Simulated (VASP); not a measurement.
# Quasiparticle energies of LiH in VASP, part 4 of 4

Wanted: how far GW moves the Kohn-Sham levels of LiH. The cell is of the rock-salt type, one of the forms listed for this formula. The start is a cell from a database of measured crystal structures.

VASP 6.6.1, plane waves and PAW; the level of theory is named at each step.

So far, quasiparticle gap on the mesh (eV): step 4 (evGW0, evGW0 on PBE) 5.38; step 5 (QPGW0, QPGW0 on PBE) 5.70.

The database entry behind the starting cell differs from later determinations by our own check (the deuteride, about 0.2 % short), so it need not match the best structure at ambient conditions.

**6. Orbitals for another starting point**

This step: PBE; plane waves and PAW (Li_GW, H_GW) (VASP 6.6.1).

A hybrid converges faster from good orbitals, so a cheap PBE run writes WAVECAR first.

Input file INCAR:

```
SYSTEM = LiH
PREC = Accurate
ENCUT = 320
EDIFF = 1E-05
NELM = 100
ISMEAR = 0
SIGMA = 0.01
LREAL = .FALSE.
ALGO = Normal
GGA = PE
NBANDS = 7
LORBIT = 11
LWAVE = .TRUE.
LCHARG = .FALSE.
KPAR = 8
```

Input file POSCAR:

```
LiH
1.0
    0.0000000000      2.0367500000      2.0367500000
    2.0367500000      0.0000000000      2.0367500000
    2.0367500000      2.0367500000      0.0000000000
Li H
1 1
Direct
    0.0000000000      0.0000000000      0.0000000000
    0.5000000000      0.5000000000      0.5000000000
```

Input file KPOINTS:

```
Automatic mesh
0
Gamma
6 6 6
0 0 0
```

The projector-augmented-wave data sets are Li_GW and H_GW (PBE family, release 64).

Run with:

```
mpirun -np 8 vasp_std
```

What it wrote:

```text
[banner, memory and clock lines left out]
running    8 mpi-ranks, on    1 nodes
 distrk:  each k-point on    1 cores,    8 groups
 distr:  one band on    1 cores,    1 groups

 POSCAR found type information on POSCAR LiH
 POSCAR found :  2 types and       2 ions
 [... a notice as in an earlier step ...]

 LDA part: xc-table for (Slater+PW92), standard interpolation
 POSCAR, INCAR and KPOINTS ok, starting setup
 FFT: planning ... GRIDC
 FFT: planning ... GRID_SOFT
 FFT: planning ... GRID
 WAVECAR not read
 entering main loop
       N       E                     dE             d eps       ncg     rms          rms(c)
[... 4 cycles as in an earlier step ...]
DAV:   5    -0.629184038217E+01   -0.11415E-09   -0.11416E-09   224   0.167E-04    0.275E+00
DAV:   6    -0.614086928848E+01    0.15097E+00   -0.12860E-01   245   0.113E+00    0.144E+00
DAV:   7    -0.608980840054E+01    0.51061E-01   -0.16618E-01   224   0.145E+00    0.243E-01
DAV:   8    -0.609127682942E+01   -0.14684E-02   -0.29595E-03   252   0.288E-01    0.331E-02
[... 1 cycle as in an earlier step ...]
DAV:  10    -0.609124228266E+01    0.30713E-05   -0.38189E-06   182   0.120E-02
   1 F= -.60912423E+01 E0= -.60912423E+01  d E =-.284193E-45
 writing wavefunctions
```

The job ended after 2 s (8 MPI ranks of AMD EPYC 7R43, shared host; peak memory 0.67 GiB; 8.8 s of CPU time).

Parts of OUTCAR (step 6):

```text
   NELECT =       2.0000    total number of electrons

 E-fermi :  -2.6278

 k-point     1 :       0.0000    0.0000    0.0000
  band No.  band energies     occupation
      1      -8.0193      2.00000
      2      12.8019      0.00000
      3      14.6588      0.00000
      4      14.6588      0.00000
      5      14.6588      0.00000
      6      19.2936      0.00000
    ...

  Total       -0.3514498     -0.3514498     -0.3514498      0.0000000      0.0000000     -0.0000000
  in kB      -33.3219731    -33.3219731    -33.3219731      0.0000000      0.0000000     -0.0000000
  external PRESSURE =     -33.3219731 kB  Pullay stress =       0.0000000 kB

 POSITION                                       TOTAL-FORCE (eV/Angst)
 -----------------------------------------------------------------------------------
      0.00000      0.00000      0.00000        -0.000000      0.000000      0.000000
      2.03675      2.03675      2.03675         0.000000     -0.000000     -0.000000
 -----------------------------------------------------------------------------------
    total drift:                               -0.000000     -0.000000     -0.000000

  FREE ENERGIE OF THE ION-ELECTRON SYSTEM (eV)
  ---------------------------------------------------
  free  energy   TOTEN  =        -6.0912422827 eV

  energy  without entropy=       -6.0912422827  energy(sigma->0) =       -6.09124228

[... 9 parts as in an earlier step ...]

[... 8 further parts left out ...]
```

Numbers from this step:

| Quantity | Value |
| --- | --- |
| pressure | -3.332 GPa |
| gap on the k-mesh | 2.988 eV |
| least direct gap on the k-mesh | 2.988 eV |

The run ends at a pressure of -3.33 GPa.

**7. Another starting point**

This step: HSE06; plane waves and PAW (Li_GW, H_GW) (VASP 6.6.1).

To see how much the result owes to its start, the ground state is made again with HSE06. EDIFF is tight for accurate orbitals, and a narrow smearing avoids fractional occupations.

Input file INCAR:

```
SYSTEM = LiH
PREC = Accurate
ENCUT = 320
EDIFF = 1E-08
NELM = 100
ISMEAR = 0
SIGMA = 0.01
LREAL = .FALSE.
ALGO = Normal
LHFCALC = .TRUE.
AEXX = 0.25
GGA = PE
HFSCREEN = 0.2
LASPH = .TRUE.
NBANDS = 7
PRECFOCK = Fast
LORBIT = 11
LWAVE = .TRUE.
LCHARG = .FALSE.
KPAR = 8
```

POSCAR is that of step 6.

KPOINTS is that of step 6.

The WAVECAR or CHGCAR of an earlier step is read.

Run with:

```
mpirun -np 8 vasp_std
```

What it wrote:

```text
[banner, memory and clock lines left out]
running    8 mpi-ranks, on    1 nodes
 distrk:  each k-point on    1 cores,    8 groups
 distr:  one band on    1 cores,    1 groups

 POSCAR found type information on POSCAR LiH
 POSCAR found :  2 types and       2 ions
 [... a notice as in an earlier step ...]

 LDA part: xc-table for (Slater+PW92), standard interpolation
 found WAVECAR, reading the header
 POSCAR, INCAR and KPOINTS ok, starting setup
 FFT: planning ... GRIDC
 FFT: planning ... GRID_SOFT
 FFT: planning ... GRID
 reading WAVECAR
 the WAVECAR file was read successfully
 initial charge from wavefunction
 entering main loop
       N       E                     dE             d eps       ncg     rms          rms(c)
DAV:   1    -0.675743125436E+01   -0.67574E+01   -0.64742E-02   231   0.104E+00    0.848E-02
DAV:   2    -0.675785373429E+01   -0.42248E-03   -0.54400E-04   294   0.114E-01    0.579E-02
DAV:   3    -0.675784840711E+01    0.53272E-05   -0.14623E-05   266   0.198E-02    0.362E-02
DAV:   4    -0.675784792059E+01    0.48652E-06   -0.10158E-05   259   0.134E-02    0.228E-02
DAV:   5    -0.675784939401E+01   -0.14734E-05   -0.36707E-06   252   0.807E-03    0.144E-02
DAV:   6    -0.675785016074E+01   -0.76674E-06   -0.10221E-06   245   0.451E-03    0.919E-03
DAV:   7    -0.675785052051E+01   -0.35976E-06   -0.27547E-07   259   0.252E-03    0.583E-03
DAV:   8    -0.675785074527E+01   -0.22476E-06   -0.81942E-08   273   0.149E-03    0.369E-03
DAV:   9    -0.675785085267E+01   -0.10740E-06   -0.27375E-08   273   0.905E-04    0.233E-03
DAV:  10    -0.675785087111E+01   -0.18436E-07   -0.98715E-09   252   0.569E-04    0.146E-03
DAV:  11    -0.675785085739E+01    0.13722E-07   -0.40790E-09   126   0.368E-04    0.918E-04
DAV:  12    -0.675785085041E+01    0.69762E-08   -0.18815E-09   133   0.258E-04
   1 F= -.67578509E+01 E0= -.67578509E+01  d E =-.829187E-91
 writing wavefunctions
```

It took 12 s on 8 MPI ranks; peak memory 1.4 GiB.

OUTCAR, selected parts (step 7):

```text
   k-points           NKPTS =     16   k-points in BZ     NKDIM =    216   number of bands    NBANDS=      7

   NELECT =       2.0000    total number of electrons

  exchange ACFDT corr.  =         0.00000000  see jH, gK, PRB 81, 115126

 E-fermi :  -3.2767

 k-point     1 :       0.0000    0.0000    0.0000
  band No.  band energies     occupation
      1      -9.3294      2.00000
      2      13.9181      0.00000
      3      15.5868      0.00000
      4      15.5868      0.00000
      5      15.5868      0.00000
      6      20.0404      0.00000
    ...

 POSITION                                       TOTAL-FORCE (eV/Angst)
 -----------------------------------------------------------------------------------
      0.00000      0.00000      0.00000        -0.000000     -0.000000     -0.000000
      2.03675      2.03675      2.03675         0.000000      0.000000      0.000000
 -----------------------------------------------------------------------------------
    total drift:                                0.000000      0.000000      0.000000

  FREE ENERGIE OF THE ION-ELECTRON SYSTEM (eV)
  ---------------------------------------------------
  free  energy   TOTEN  =        -6.7578508504 eV

  energy  without entropy=       -6.7578508504  energy(sigma->0) =       -6.75785085

[... 7 parts as in an earlier step ...]

[... 9 further parts left out ...]
```

The PAW data sets were made with PBE, which is usual practice but a small mismatch for other functionals.

This step gave:

- free energy (TOTEN): -6.758 eV
- Fermi energy: -3.277 eV
- gap on the k-mesh: 3.980 eV
- least direct gap on the k-mesh: 3.980 eV

**8. Empty bands, functional HSE06**

ALGO = Exact makes the empty bands from the converged ground state in one step. LOPTICS writes the k-derivatives of the orbitals (WAVEDER), which give the long-wavelength limit of the screening.

Input file INCAR:

```
SYSTEM = LiH
PREC = Accurate
ENCUT = 320
ISMEAR = 0
SIGMA = 0.01
LREAL = .FALSE.
LHFCALC = .TRUE.
AEXX = 0.25
GGA = PE
HFSCREEN = 0.2
LASPH = .TRUE.
NBANDS = 112
PRECFOCK = Fast
ALGO = Exact
NELM = 1
LWAVE = .TRUE.
LCHARG = .FALSE.
LOPTICS = .TRUE.
NEDOS = 1000
CSHIFT = 0.1
```

POSCAR is that of step 7.

KPOINTS is that of step 7.

The run starts from files that an earlier step left in the folder.

Run with:

```
mpirun -np 8 vasp_std
```

What it wrote:

```text
[... set-up lines as in an earlier step ...]
 entering main loop
       N       E                     dE             d eps       ncg     rms          rms(c)
DIA:   1    -0.675785085784E+01   -0.67579E+01    0.00000E+00     0   0.000E+00
   1 F= -.67578509E+01 E0= -.67578509E+01  d E =-.694156E-54
 writing wavefunctions
 optical routines
 imaginary and real dielectric function
 recalculating local potential from charge density
 direction            1
 direction            2
 direction            3
```

Wall time 84 s (8 MPI ranks); peak memory 1.5 GiB; 11 min of CPU time.

From OUTCAR (step 8):

```text
 POSITION                                       TOTAL-FORCE (eV/Angst)
 -----------------------------------------------------------------------------------
      0.00000      0.00000      0.00000         0.000000      0.000000      0.000000
      2.03675      2.03675      2.03675        -0.000000     -0.000000     -0.000000
 -----------------------------------------------------------------------------------
    total drift:                                0.000000      0.000000      0.000000

  FREE ENERGIE OF THE ION-ELECTRON SYSTEM (eV)
  ---------------------------------------------------
  free  energy   TOTEN  =        -6.7578508578 eV

  energy  without entropy=       -6.7578508578  energy(sigma->0) =       -6.75785086

[... 2 parts as in an earlier step ...]

[... 1 further part left out ...]
[key lines of the parts left out:]
E-fermi :  -3.3108
```

**9. G0W0**

This step: G0W0 on HSE06; plane waves and PAW (Li_GW, H_GW) (VASP 6.6.1).

G0W0 keeps orbitals and screening fixed and shifts each of the lowest NBANDSGW levels once.

Input file INCAR:

```
SYSTEM = LiH
PREC = Accurate
ENCUT = 320
ISMEAR = 0
SIGMA = 0.01
LREAL = .FALSE.
LHFCALC = .TRUE.
AEXX = 0.25
GGA = PE
HFSCREEN = 0.2
LASPH = .TRUE.
NBANDS = 112
PRECFOCK = Fast
ALGO = EVGW0
NELMGW = 1
ENCUTGW = 200
NOMEGA = 48
NBANDSGW = 16
LWAVE = .FALSE.
LCHARG = .FALSE.
```

POSCAR is that of step 8.

KPOINTS is that of step 8.

The WAVECAR or CHGCAR of an earlier step is read.

Run with:

```
mpirun -np 8 vasp_std
```

What it wrote:

```text
[banner, memory and clock lines left out]
running    8 mpi-ranks, on    1 nodes
 distrk:  each k-point on    8 cores,    1 groups
 distr:  one band on    1 cores,    8 groups

 POSCAR found type information on POSCAR LiH
 POSCAR found :  2 types and       2 ions
 [... a notice as in an earlier step ...]

 [... a notice as in an earlier step ...]

 LDA part: xc-table for (Slater+PW92), standard interpolation
 found WAVECAR, reading the header
 POSCAR, INCAR and KPOINTS ok, starting setup
 FFT: planning ... GRIDC
 FFT: planning ... GRID_SOFT
 FFT: planning ... GRID
 reading WAVECAR
 the WAVECAR file was read successfully
 initial charge from wavefunction
 available memory per node:     92.56 GB, setting MAXMEM to     94777

 The Fermi energy was updated, please check that it is located mid-gap
 values below the HOMO (VB) or above the LUMO (CB) will cause erroneous energies
 E-fermi :  -1.4281

 calculate exact exchange contribution
 the WAVEDER file was read successfully
energies w=
    0.000    0.000    0.623    0.000    1.243    0.000    1.859    0.000
    2.467    0.000    3.066    0.000    3.656    0.000    4.235    0.000
    4.803    0.000    5.360    0.000    5.908    0.000    6.446    0.000
    6.977    0.000    7.502    0.000    8.022    0.000    8.539    0.000
    9.056    0.000    9.574    0.000   10.096    0.000   10.624    0.000
   11.161    0.000   11.710    0.000   12.274    0.000   12.858    0.000
   13.464    0.000   14.098    0.000   14.766    0.000   15.475    0.000
   16.231    0.000   17.044    0.000   17.927    0.000   18.892    0.000
   19.958    0.000   21.145    0.000   22.484    0.000   24.009    0.000
   25.773    0.000   27.839    0.000   30.303    0.000   33.297    0.000
   37.020    0.000   41.779    0.000   48.078    0.000   56.802    0.000
   69.664    0.000   90.463    0.000  129.665    0.000  230.446    0.000
 responsefunction array rank=     120
 LDA part: xc-table for (Slater+PW92), standard interpolation

 min. memory requirement per mpi rank     91.3 MB, per node    730.3 MB

 allocating   6 responsefunctions rank=   120
 shmem allocating  48 responsefunctions rank=   120
 response function shared by NCSHMEM nodes    1
 Doing            6  frequencies on each core in blocks of           48
NQ=   1    0.0000    0.0000    0.0000,
|.........|.........|.........|.........|.........|.........|.........|.........
 performed        105000 updates of chi_q(r,r)
[... 37 lines left out ...]
NQ=  11    0.5000    0.3333    0.0000,
|.........|.........|.........|.........|.........|.........|.........|.........
 performed       5427000 updates of chi_q(r,r)
[... 3 lines left out ...]
 performed       5976000 updates of chi_q(r,r)
 total number of BLAS operations        565.47 Gflops
NQ=  13    0.5000    0.5000    0.0000,
|.........|.........|.........|.........|.........|.........|.........|.........
 performed       6188000 updates of chi_q(r,r)
 total number of BLAS operations        588.38 Gflops
NQ=  14    0.5000    0.3333    0.1667,
|.........|.........|.........|.........|.........|.........|.........|.........
 performed       6931000 updates of chi_q(r,r)
 total number of BLAS operations        660.33 Gflops
NQ=  15   -0.3333    0.3333    0.1667,
|.........|.........|.........|.........|.........|.........|.........|.........
 performed       7581000 updates of chi_q(r,r)
 total number of BLAS operations        720.99 Gflops
NQ=  16   -0.3333    0.5000    0.1667,
|.........|.........|.........|.........|.........|.........|.........|.........
 performed       8130000 updates of chi_q(r,r)
 total number of BLAS operations        768.55 Gflops
 resolving degeneracies of screened two electron integrals

 calculate QP shifts <psi_nk| G(iteration)W_0 |psi_nk>: iteration 1
 entering main loop
```

Wall time 65 s (8 MPI ranks); peak memory 1.8 GiB.

OUTCAR, selected parts (step 9):

```text
   NELECT =       2.0000    total number of electrons

 E-fermi :  -1.4281

 QP shifts <psi_nk| G(iteration)W_0 |psi_nk>: iteration 1
 for sc-GW calculations column KS-energies equals QP-energies in previous step
 and V_xc(KS)=  KS-energies - (<T + V_ion + V_H > + <T+V_H+V_ion>^1  + <V_x>^1)
 k-point   1 :       0.0000    0.0000    0.0000
  band No.  KS-energies  QP-energies   sigma(KS)   V_xc(KS)     V^pw_x(r,r')   Z            occupation Imag(sigma)
      1      -9.3294     -10.1798     -11.7374     -10.5268     -14.9591       0.7025       2.0000       0.1668
      2      13.9182      13.9179      -9.9451      -9.9447      -4.0797       0.7063       0.0000      -0.7095
      3      15.5867      16.1315      -6.1689      -6.8809      -1.3505       0.7651       0.0000      -0.4309
      4      15.5867      16.1315      -6.1689      -6.8809      -1.3505       0.7651       0.0000      -0.4309
      5      15.5867      16.1315      -6.1689      -6.8809      -1.3505       0.7651       0.0000      -0.4309
    ...

 k-point   2 :       0.1667    0.0000    0.0000
  band No.  KS-energies  QP-energies   sigma(KS)   V_xc(KS)     V^pw_x(r,r')   Z            occupation Imag(sigma)
      1      -8.7698      -9.6512     -11.7536     -10.5192     -14.7499       0.7141       2.0000       0.1321
      2      10.1573      10.4273      -7.4652      -7.8255      -2.7659       0.7496       0.0000      -0.2828
      3      13.8212      13.9021      -8.3985      -8.5065      -2.8837       0.7486       0.0000      -0.6868
      4      14.7454      15.1863      -6.1900      -6.7636      -1.3403       0.7685       0.0000      -0.4760
      5      14.7454      15.1863      -6.1900      -6.7636      -1.3403       0.7685       0.0000      -0.4760
    ...

[... 8 parts as in an earlier step ...]

[... 8 further parts left out ...]
```

This step gave:

```yaml
quasiparticle_gap_on_the_mesh: 5.564 eV
smallest_direct_quasiparticle_gap_on_the_mesh: 5.564 eV
gap_of_the_starting_orbitals_on_the_mesh: 3.980 eV
```

GW takes the gap from 3.980 to 5.564 eV. That is +589 meV against the one-shot pass on PBE. The value holds for 112 bands, ENCUTGW = 200 eV and this mesh, and isn't shown to be converged in them.

**10. Summary**

This step: GW series: evGW0 on PBE, QPGW0 on PBE, G0W0 on HSE06; plane waves and PAW (VASP 6.6.1).

Derived from the runs above.

Cost is wall time times ranks on a shared host, with the step that makes the empty bands. GW runs:

```
        level  bands  ENCUTGW (eV)  NOMEGA  k mesh  starting gap (eV)  quasiparticle gap (eV)  direct gap (eV)  cost (core minutes)
 evGW0 on PBE    112           200      48   6x6x6              2.989                   5.379            5.379                33.83
 QPGW0 on PBE    112           200      48   6x6x6              2.989                   5.701            5.701                141.2
G0W0 on HSE06    112           200      48   6x6x6               3.98                   5.564            5.564                19.87
```

**11. Outcome**

| Item | Value |
| --- | --- |
| evGW0 on PBE, 112 bands, ENCUTGW 200 eV, NOMEGA 48, mesh 6×6×6 | 2.989 → 5.379 eV |
| QPGW0 on PBE, 112 bands, ENCUTGW 200 eV, NOMEGA 48, mesh 6×6×6 | 2.989 → 5.701 eV |
| G0W0 on HSE06, 112 bands, ENCUTGW 200 eV, NOMEGA 48, mesh 6×6×6 | 3.980 → 5.564 eV |

evGW0 gives a quasiparticle gap of 5.379 eV on the mesh, 2.39 eV over the PBE gap on the same mesh. On mesh and path the starting valence top lies at (0.5, 0.5, 0) and the conduction bottom at (0.5, 0.5, 0), so the starting gap is direct. Both points lie on the GW mesh. Over the final values of the levels run here the gap spans 5.38 to 5.70 eV. In evGW0 the first pass, which is the one-shot result, gives 4.975 eV and pass 4 gives 5.379 eV; the last pass changed the gap by +13 meV, so more passes would move it further. In QPGW0 the first pass gives 4.987 eV and pass 4 gives 5.701 eV; the last pass changed the gap by +73 meV, so more passes would move it further. One-shot gaps: 4.975 eV from PBE and 5.564 eV from HSE06. The starting gaps span 0.99 eV and the one-shot gaps 0.59 eV. Bands, response cutoff and mesh weren't tested for convergence. The given cell is kept, although it stands at -3.3 GPa at PBE and ENCUT = 320 eV, which holds the mismatch of the given cell with this functional and any basis-set error. Not tabulated here, as repeats of values shown or as unfit to read for their mesh, reference level or band range: eps2 curves (empty bands); eps1 curves and static values (empty bands); gaps (empty bands).

**Rerun on a finer frequency grid**

The main run discussed here is shown in an earlier part, not in this one.

One setting of the run of evGW0 on PBE for LiH with 112 bands and a gap of 5.379 eV needs a second look, although the log doesn't warn of it: the frequency grid. With NOMEGA = 48 and the range left to VASP, the grid reaches 228 eV, and near 10 eV its points lie 0.49 eV apart. Unless CSHIFT is set, fewer frequencies also mean a wider broadening of the response, and a wide broadening shifts the quasiparticle levels.

The cure is more frequencies, with the end of the grid's dense part (OMEGAMAX) set by hand. CSHIFT is fixed as well, or the broadening would change with every grid. After a fresh ground state and empty bands, the GW step runs with these changes:

```diff
-NOMEGA = 48
+NOMEGA = 384
+MAXMEM = 1400
+OMEGAMAX = 30
+CSHIFT = 0.2
```

MAXMEM only caps each rank's memory. One finer run alone wouldn't show convergence, so it is part of a series:

| run | NOMEGA | OMEGAMAX (eV) | CSHIFT (eV) | spacing near 10 eV (eV) | gap (eV) | wall time |
| --- | --- | --- | --- | --- | --- | --- |
| first run | 48 | default | default | 0.49 | 5.379 | 4.2 min |
| the same again | 48 | default | default | 0.49 | 5.379 | 3.8 min |
| test | 192 | 30 | 0.4 | 0.30 | 5.393 | 3.1 min |
| test | 192 | 30 | 0.2 | 0.30 | 5.370 | 3.2 min |
| rerun | 384 | 30 | 0.2 | 0.15 | 5.372 | 3.8 min |

Doubling the grid from 192 to 384 points moves the gap by 2 meV. Halving the broadening from 0.4 to 0.2 eV moves it by 24 meV. The rerun is thus converged in the frequency integration to about 0.02 eV. Differences are taken before rounding. The first run was on 8 MPI ranks of AMD EPYC 7R43 (Zen 3), shared host. The new runs used another build of VASP 6.6.1, on 8 MPI ranks of AMD EPYC (Zen 3) in a virtual machine, shared host.

Each of these GW runs was repeated in this way:

| run | first gap (eV) | rerun (eV) | change (eV) | NOMEGA | last doubling (eV) | wall time, on various hosts |
| --- | --- | --- | --- | --- | --- | --- |
| evGW0 on PBE | 5.379 | 5.372 | -0.007 | 48 → 384 | +0.002 | 4.2 min (8 ranks) → 3.8 min (8 ranks) |
| QPGW0 on PBE | 5.701 | 5.790 | +0.089 | 48 → 768 (with CSHIFT = 0.4) | +0.008 | 18 min (8 ranks) → 12 min (28 ranks) |
| G0W0 on HSE06 (step 9) | 5.564 | 5.558 | -0.006 | 48 → 384 | -0.007 | 65 s (8 ranks) → 40 s (8 ranks) |

The gaps move by -0.007 to +0.089 eV. The reruns' values replace the first ones, but for the doubts below. Any other number above that rests on the quasiparticle levels is still that of the coarse grid. The reruns keep the bands, response cutoff and k mesh of the first, so they say nothing about convergence in those.

- QPGW0 on PBE. Iterated levels are sensitive to grid and broadening: over the finer runs of its series the gap ranges from 5.71 to 6.02 eV and the direct gap from 5.71 to 6.13 eV, so the rerun's is at least that uncertain. The last of its 4 passes still moves the gap by 0.05 eV, so it hasn't reached self-consistency.

[Lines on the potential files, build, host, timing and source positions are cut from VASP's logs without a mark.]

[Logs are printed without paths, hosts, clocks, repeated set-up lines and the standing remarks that a program may print on its own settings, such as how far it seeks lower states.]

[Hosts, paths, dates, database ids (printed as entryN), source tags and the programs' standing remarks are cut or masked in the printed files.]

[Pressures printed for these runs are not shown converged in the cutoff: they can be off by several GPa and have the wrong sign.]
